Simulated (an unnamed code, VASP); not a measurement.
# InTe in two plane-wave programs, part 2 of 2

Wanted: the spread between two codes on one cell, functional and k mesh. The cell is taken from a series of runs on this material, whose earlier steps may have relaxed, scaled, displaced or heated it; both programs get it as it stands.

VASP 6.6.1 and the unnamed code.

So far: Set-up; VASP: zone-centre phonons, PBE.

### Step 3. The unnamed code: zone-centre phonons, PBE

Level of this step: the unnamed code beside VASP: Kohn-Sham DFT, plane waves, PBE (unnamed code).

The unnamed code runs on its PAW soft_1 files.

The same cell, functional and mesh now go to the unnamed code, which takes its cutoff from its data sets.

input.yaml

```yaml
crystal:
  lattice:
    - [4.5147365223, 0.0, 0.0]
    - [-2.2573682611, 3.9098765197, 0.0]
    - [0.0, 0.0, 34.500008]
  atoms:
    - { symbol: In, position: [0.3333333333, 0.6666666667, 0.3598944117] }
    - { symbol: In, position: [0.3333333333, 0.6666666667, 0.2777865998] }
    - { symbol: Te, position: [0.6666666667, 0.3333333333, 0.3979280096] }
    - { symbol: Te, position: [0.6666666667, 0.3333333333, 0.2397530019] }
  periodic: [true, true, false]
kpoints:
  mp_grid: { grid: [9, 9, 1] }
hamiltonian:
  xc: pbe
  pseudopotentials: { kind: paw, paw: { folder: soft_1 } }
scf:
  occupations: { method: fixed }
output:
  eigenvalues: true
phonons:
  method: dfpt
```

Command:

```bash
> dft run input.yaml --threads 4 --pin off --max-ram 16384MiB --backend cpu --events-out ev --progress --plain --runs-dir out
```

Numbers of over 12 decimals in the logs are rounded to 6 here.

Output:

```text
Warning: crystal.symmetry: narrowed to the stabiliser of the run's FFT grids — unitary ops 12 → 6. A phonons.method: dfpt run fills in the rows of the dynamical matrix that it does not solve by its symmetry operations, which is exact only for operations that map its FFT grids onto themselves: filled in by any other, the frequencies could depend on the order in which like atoms are typed, or, by more than the grids' own error, on where the crystal sits among the grids' points. Excluded: 6 operations. The run can therefore solve more perturbations, solve them on more k-points, or both, and cost more. [rest of the remark cut]
Engine: dft, x86_64-unknown-linux-gnu
Pseudopotentials: kind: paw
Pseudopotential: In, paw, valence charge 13, recommended cutoff 420 eV (normal), soft_1/In.paw
Pseudopotential: Te, paw, valence charge 16, recommended cutoff 420 eV (normal), soft_1/Te.paw
Functional definition: PBE
  parameter kappa = 0.804
  parameter beta = 0.066725
  exchange = pbe_x(kappa = kappa, mu = beta*pi^2/3)
  correlation = pbe_c(beta = beta)
Crystal: 4 atoms, lattice volume = 608.996 Å³
Basis set: ecut = 420 eV, 11881 PW (Γ), exchange–correlation on 64×64×480 points (8 copies of the dense FFT grid, shifted against one another)
Bands: 35, of which v1, the nominal top of the filled ones, is band 29 counted from 1 (28 counted from 0)
Symmetry: 12 space group operations
k-points: 25 of 81 (irreducible under 2 space group operations, time reversal used)
Non-local potential: In, projectors of the file, l = 0: 2, l = 1: 2, l = 2: 2, l = 3: 1
Non-local potential: Te, projectors of the file, l = 0: 2, l = 1: 2, l = 2: 2, l = 3: 1
PAW form: soft (Blöchl's): semilocal exchange-correlation on the pseudo side does not see the compensation charge
PAW one-centre angular grid: In, 590 points (default); XC on 64 Gauss nodes
PAW one-centre angular grid: Te, 590 points (default); XC on 64 Gauss nodes
Initial density: superposition of atomic densities (neutral atoms: chi_scale 0, normalization atom)
Initial wavefunctions: pseudopotential atomic-orbital guess
Functional: x = pbe(κ = 0.804, μ = 0.219515), c = pbe(β = 0.066725)
iter 1 solved again at ethr=1.69e-3 eV; its pass at ethr=3.10e-3 eV (dr2=9.82e-1 eV) is discarded
SCF iter   1: F=—  HF=-25157.439287 eV  |F-HF|=—  |Δ(HF+E_count)|=         —  Δρ=9.94e-3  dr2=9.80e-1  ethr=1.69e-3  ⟨swp⟩=1.1  Hψ=4711  notcnv=0  defer=90
preconditioner: auto → Resta (q_TF=auto, 1.844 Å⁻¹)  ε∞=1.5  [insulator: Δε(μ)=0.951 eV  Ē_g=12.723 eV  n_scr=74 (ndim 8)  ℏωp=9.3 eV  f_vac=0.723  ε∞_Penn≈1.5  vacuum switching on, ρ_ref=1.2e-2 e/Å³]
SCF iter   2: F=—  HF=-25157.274051 eV  |F-HF|=—  |Δ(HF+E_count)|=   1.65e-1  Δρ=5.40e-3  dr2=2.74e-1  ethr=1.69e-3  ⟨swp⟩=4.3  Hψ=1626  notcnv=0  defer=100
SCF iter   3: F=—  HF=-25157.274594 eV  |F-HF|=—  |Δ(HF+E_count)|=   5.43e-4  Δρ=2.85e-3  dr2=1.67e-1  ethr=4.73e-4  ⟨swp⟩=4.3  Hψ=1802  notcnv=0  defer=100
SCF iter   4: F=—  HF=-25157.251776 eV  |F-HF|=—  |Δ(HF+E_count)|=   2.28e-2  Δρ=9.23e-4  dr2=5.01e-3  ethr=2.88e-4  ⟨swp⟩=3.1  Hψ=1184  notcnv=0  defer=100
SCF iter   5: F=—  HF=-25157.253622 eV  |F-HF|=—  |Δ(HF+E_count)|=   1.85e-3  Δρ=2.86e-4  dr2=4.52e-4  ethr=8.63e-6  ⟨swp⟩=4.1  Hψ=2002  notcnv=0  defer=100
SCF iter   6: F=—  HF=-25157.253669 eV  |F-HF|=—  |Δ(HF+E_count)|=   4.74e-5  Δρ=8.67e-5  dr2=3.46e-5  ethr=7.80e-7  ⟨swp⟩=2.8  Hψ=1649  notcnv=0  defer=100
SCF iter   7: F=—  HF=-25157.253708 eV  |F-HF|=—  |Δ(HF+E_count)|=   3.91e-5  Δρ=2.24e-5  dr2=5.19e-6  ethr=5.96e-8  ⟨swp⟩=3.1  Hψ=1671  notcnv=0  defer=100
SCF iter   8: F=—  HF=-25157.253809 eV  |F-HF|=—  |Δ(HF+E_count)|=   1.01e-4  Δρ=7.95e-6  dr2=4.02e-7  ethr=8.95e-9  ⟨swp⟩=3.6  Hψ=1751  notcnv=0  defer=99
SCF iter   9: F=—  HF=-25157.253809 eV  |F-HF|=—  |Δ(HF+E_count)|=   1.23e-7  Δρ=7.78e-7  dr2=4.97e-9  ethr=6.94e-10  ⟨swp⟩=3.4  Hψ=1663  notcnv=0  defer=99
SCF iter  10: F=—  HF=-25157.253809 eV  |F-HF|=—  |Δ(HF+E_count)|=   5.36e-9  Δρ=4.67e-7  dr2=1.33e-9  ethr=8.56e-12  ⟨swp⟩=3.1  Hψ=1788  notcnv=0  defer=99
SCF iter  11: F=-25157.253809 eV  HF=-25157.253809 eV  |F-HF|=1.82e-11  |Δ(HF+E_count)|=  3.60e-10  Δρ=9.86e-8  dr2=6.12e-11  ethr=1.00e-12  ⟨swp⟩=25.7  Hψ=9603  notcnv=0
SCF 1 converged in 11 iterations: F = -25157.253809 eV  dr2 = 6.12e-11
  greatest PAW one-centre occupation: 0.998 electrons in one spin orbital (limit 2), on the Te atom at site 2 (counted from 0), in its partial waves of l = 2
DFPT response loops at Γ: preconditioner auto → none (the input reference at scf.mixing.eps_inf says where Resta's filter doesn't serve); β = 0.50; Broyden in place of MSR1
SCF converged after 11 iterations
Free energy (F): -25157.253809 eV
Harris-Foulkes:  -25157.253809 eV  (|F-HF|=1.82e-11)
Internal energy: -25157.253809 eV  (E = F + TS)
E sigma→0 (E₀):  -25157.253809 eV
Fermi energy:    -5.323180 eV
--- Per-component energies (eV) ---
  E_band       = -1387.543901
  E_kinetic    = 776.520741
  E_local      = -109690.148710  (includes V_loc(G=0)·N_el)
  E_nonlocal   = 785.945580
  E_hartree    = 54233.013734
  E_xc         = -528.080944
  E_vxc        = -378.741319  (∫ρ·V_xc dr)
  E_paw        = -17761.364312  (= ΣΔE_a)
  E_vpaw       = -1347.147662  (= ΣTr[D̂ρ^β])
  E_aug_tail   = 0.000485  (compensation charges beyond the density's cutoff)
  E_ewald      = 47026.859617
  E_smearing   = -0.000000  (= −TS)
  E_closure    = -0.000000  (closes the sum)
  Σ components = -25157.253809   (vs F -25157.253809, Δ=0.00e0)
--- Band table (eV; the first three rows and the last of 25) ---
  k-point 0: bands = [... 25 lower, -6.0783, -5.9602, -5.9602, -5.4013, -4.4676, -3.5210, -1.9425, -1.9425, ... 2 higher]
  k-point 1: bands = [... 25 lower, -6.4801, -6.2193, -6.0825, -5.3232, -3.9210, -3.0679, -2.1929, -1.7706 (-1.7706°), ... 2 higher]
  k-point 2: bands = [... 25 lower, -6.8844, -6.5284, -6.3566, -5.4673, -3.5313, -3.1354, -1.7233, -1.4524 (-1.4524°), ... 2 higher]
  k-point 24: bands = [... 25 lower, -7.5153, -7.3285, -6.6699, -5.9725, -3.1939, -2.5840, -1.9394, -1.2122, ... 2 higher]
  ° read free of the cell's end (the report's vacuum.weakly_bound_levels)
--- Phonons (Γ-DFPT): 8 representative perturbations + reference, on 25 of 81 k-points (Σ response iterations 32) ---
  ASR residual: 2.484e-4 → 0.000e0 eV/Å²; symmetrization residual: 5.672e-5 eV/Å²
  The last average, over the group as it would stand without the narrowing to the FFT grids, took up to 7.095e-6 eV/Å² of the zone centre's force constants
  ASR residual per site (eV/Å²): 6.87e-5 7.33e-5 2.48e-4 2.35e-4
  Γ frequencies (cm⁻¹): 0.00 0.00 0.00 30.99 30.99 76.07 124.25 124.25 129.00 129.00 142.03 185.29
  non-analytic LO–TO correction: not included (Born effective charges unavailable; polar crystals: no LO–TO splitting at Γ)
```

Wall time 99 s (4 threads of Intel Xeon Platinum 8488C (Sapphire Rapids), shared host); peak memory 2.4 GiB.

Reading the cycles: dr2 is the Hartree energy of the density residual (eV), the measure of convergence; HF is the Harris–Foulkes estimate of the energy, which meets the free energy F at convergence.

### Step 4. Differences

Known differences besides the potentials themselves: fixed occupations in the unnamed code, narrow Gaussian smearing in VASP; the unnamed code cuts the interaction across the vacuum, VASP repeats the sheet with a dipole correction (LDIPOL); the data sets hold 58 valence electrons in the unnamed code (on its PAW soft_1 files) and 38 in VASP; the cutoff is 420 eV in the unnamed code and 500 eV in VASP. Total energies have different zeros and are not compared.

Both answers:

```tsv
quantity	unnamed code	VASP	difference
frequency 1 of the sorted lists (cm⁻¹)	0.0	-88.4	+88.4
```

That frequency is where the two lists differ most. Here are all the zone-centre modes by rising frequency (cm⁻¹; imaginary ones negative). Three are rigid translations and should lie at zero:

```tsv
program	modes
unnamed code	0.0, 0.0, 0.0, 31.0, 31.0, 76.1, 124.2, 124.2, 129.0, 129.0, 142.0, 185.3
VASP	-88.4, -0.4, -0.4, 29.4, 29.4, 76.4, 124.0, 124.0, 128.8, 128.8, 134.2, 185.4
```

Not compared: the zone-centre modes one by one (VASP has an acoustic mode far from zero). Where the cell holds vacuum, a pressure given here is an average over it and none of the material.

### Step 5. What came out

- difference in frequency 1 of the sorted lists (zone-centre phonons, PBE): 88 cm⁻¹

What this shows: The difference in frequency 1 of the sorted lists is 88 cm⁻¹ (zone-centre phonons, PBE). The data sets hold unlike numbers of valence electrons (58 in the unnamed code and 38 in VASP), so part of the differences may come from the potentials. What causes the difference of the zone-centre phonons, PBE pair stays open here. How closely two codes agree says nothing of how well the functional describes the real material.

### Correction: the dipole correction in a response run

The run discussed here is from an earlier part, so its input isn't shown above.

The input of VASP's phonon run of InTe at PBE combines linear response (IBRION = 8) with the dipole correction (LDIPOL). VASP doesn't warn of that, but in this version the combination can spoil the modes that move atoms along the normal. The modes show it: a free slab can be moved in any direction at no cost, so three of them must be zero, yet only two lie within 10 cm⁻¹ of zero.

The rerun leaves the dipole correction out. Changes to INCAR:

```diff
-LDIPOL = .TRUE.
-IDIPOL = 3
-DIPOL = 0.5 0.5 0.319
-LVHAR = .TRUE.
```

VASP rounds the bands to 28 for these ranks. The runs of the test:

| run | LDIPOL |
| --- | --- |
| first run | on |
| rerun | off |
| finite displacements | on |

The modes in cm⁻¹, with imaginary ones negative and each column sorted, so that a row need not be the same vibration throughout:

| no. | first run | rerun | finite displacements | unnamed code, unchanged |
| --- | --- | --- | --- | --- |
| 1 | -88.4 | -0.4 | -0.3 | 0.0 |
| 2 | -0.4 | -0.4 | -0.3 | 0.0 |
| 3 | -0.4 | -0.2 | -0.1 | 0.0 |
| 4 | 29.4 | 29.4 | 29.8 | 31.0 |
| 5 | 29.4 | 29.4 | 29.8 | 31.0 |
| 6 | 76.4 | 76.2 | 76.1 | 76.1 |
| 7 | 124.0 | 124.0 | 124.1 | 124.2 |
| 8 | 124.0 | 124.0 | 124.1 | 124.2 |
| 9 | 128.8 | 128.8 | 128.9 | 129.0 |
| 10 | 128.8 | 128.8 | 128.9 | 129.0 |
| 11 | 134.2 | 142.0 | 142.1 | 142.0 |
| 12 | 185.4 | 185.5 | 185.4 | 185.3 |

Finite displacements (IBRION = 6) are an independent check, and do work with the dipole correction. Row by row, the rerun and that check differ by at most 0.4 cm⁻¹. The first run was on 2 MPI ranks of Intel Xeon Platinum 8259CL at 2.50GHz (Skylake/Cascade Lake), shared host. The new runs used another build of VASP 6.6.1, on 8 MPI ranks of AMD EPYC (Zen 3) in a virtual machine, shared host.

Row by row, the first run and the rerun differ most at no. 1 (-88.4 against -0.4 cm⁻¹) and no. 11 (134.2 against 142.0 cm⁻¹). Row by row, the rerun and the unnamed code differ by at most 1.6 cm⁻¹. These values supersede the first ones. Other numbers and conclusions above still rest on the first settings, and may be off too.

[Lines on the potential files, build, host, timing and source positions are cut from VASP's logs without a mark.]

[Logs are printed without paths, hosts, clocks, repeated set-up lines and the standing remarks that a program may print on its own settings, such as how far it seeks lower states.]

[Hosts, paths, dates, database ids (printed as entryN), source tags and the programs' standing remarks are cut or masked in the printed files.]

[VASP runs that did not converge can be left out without a line of their own.]
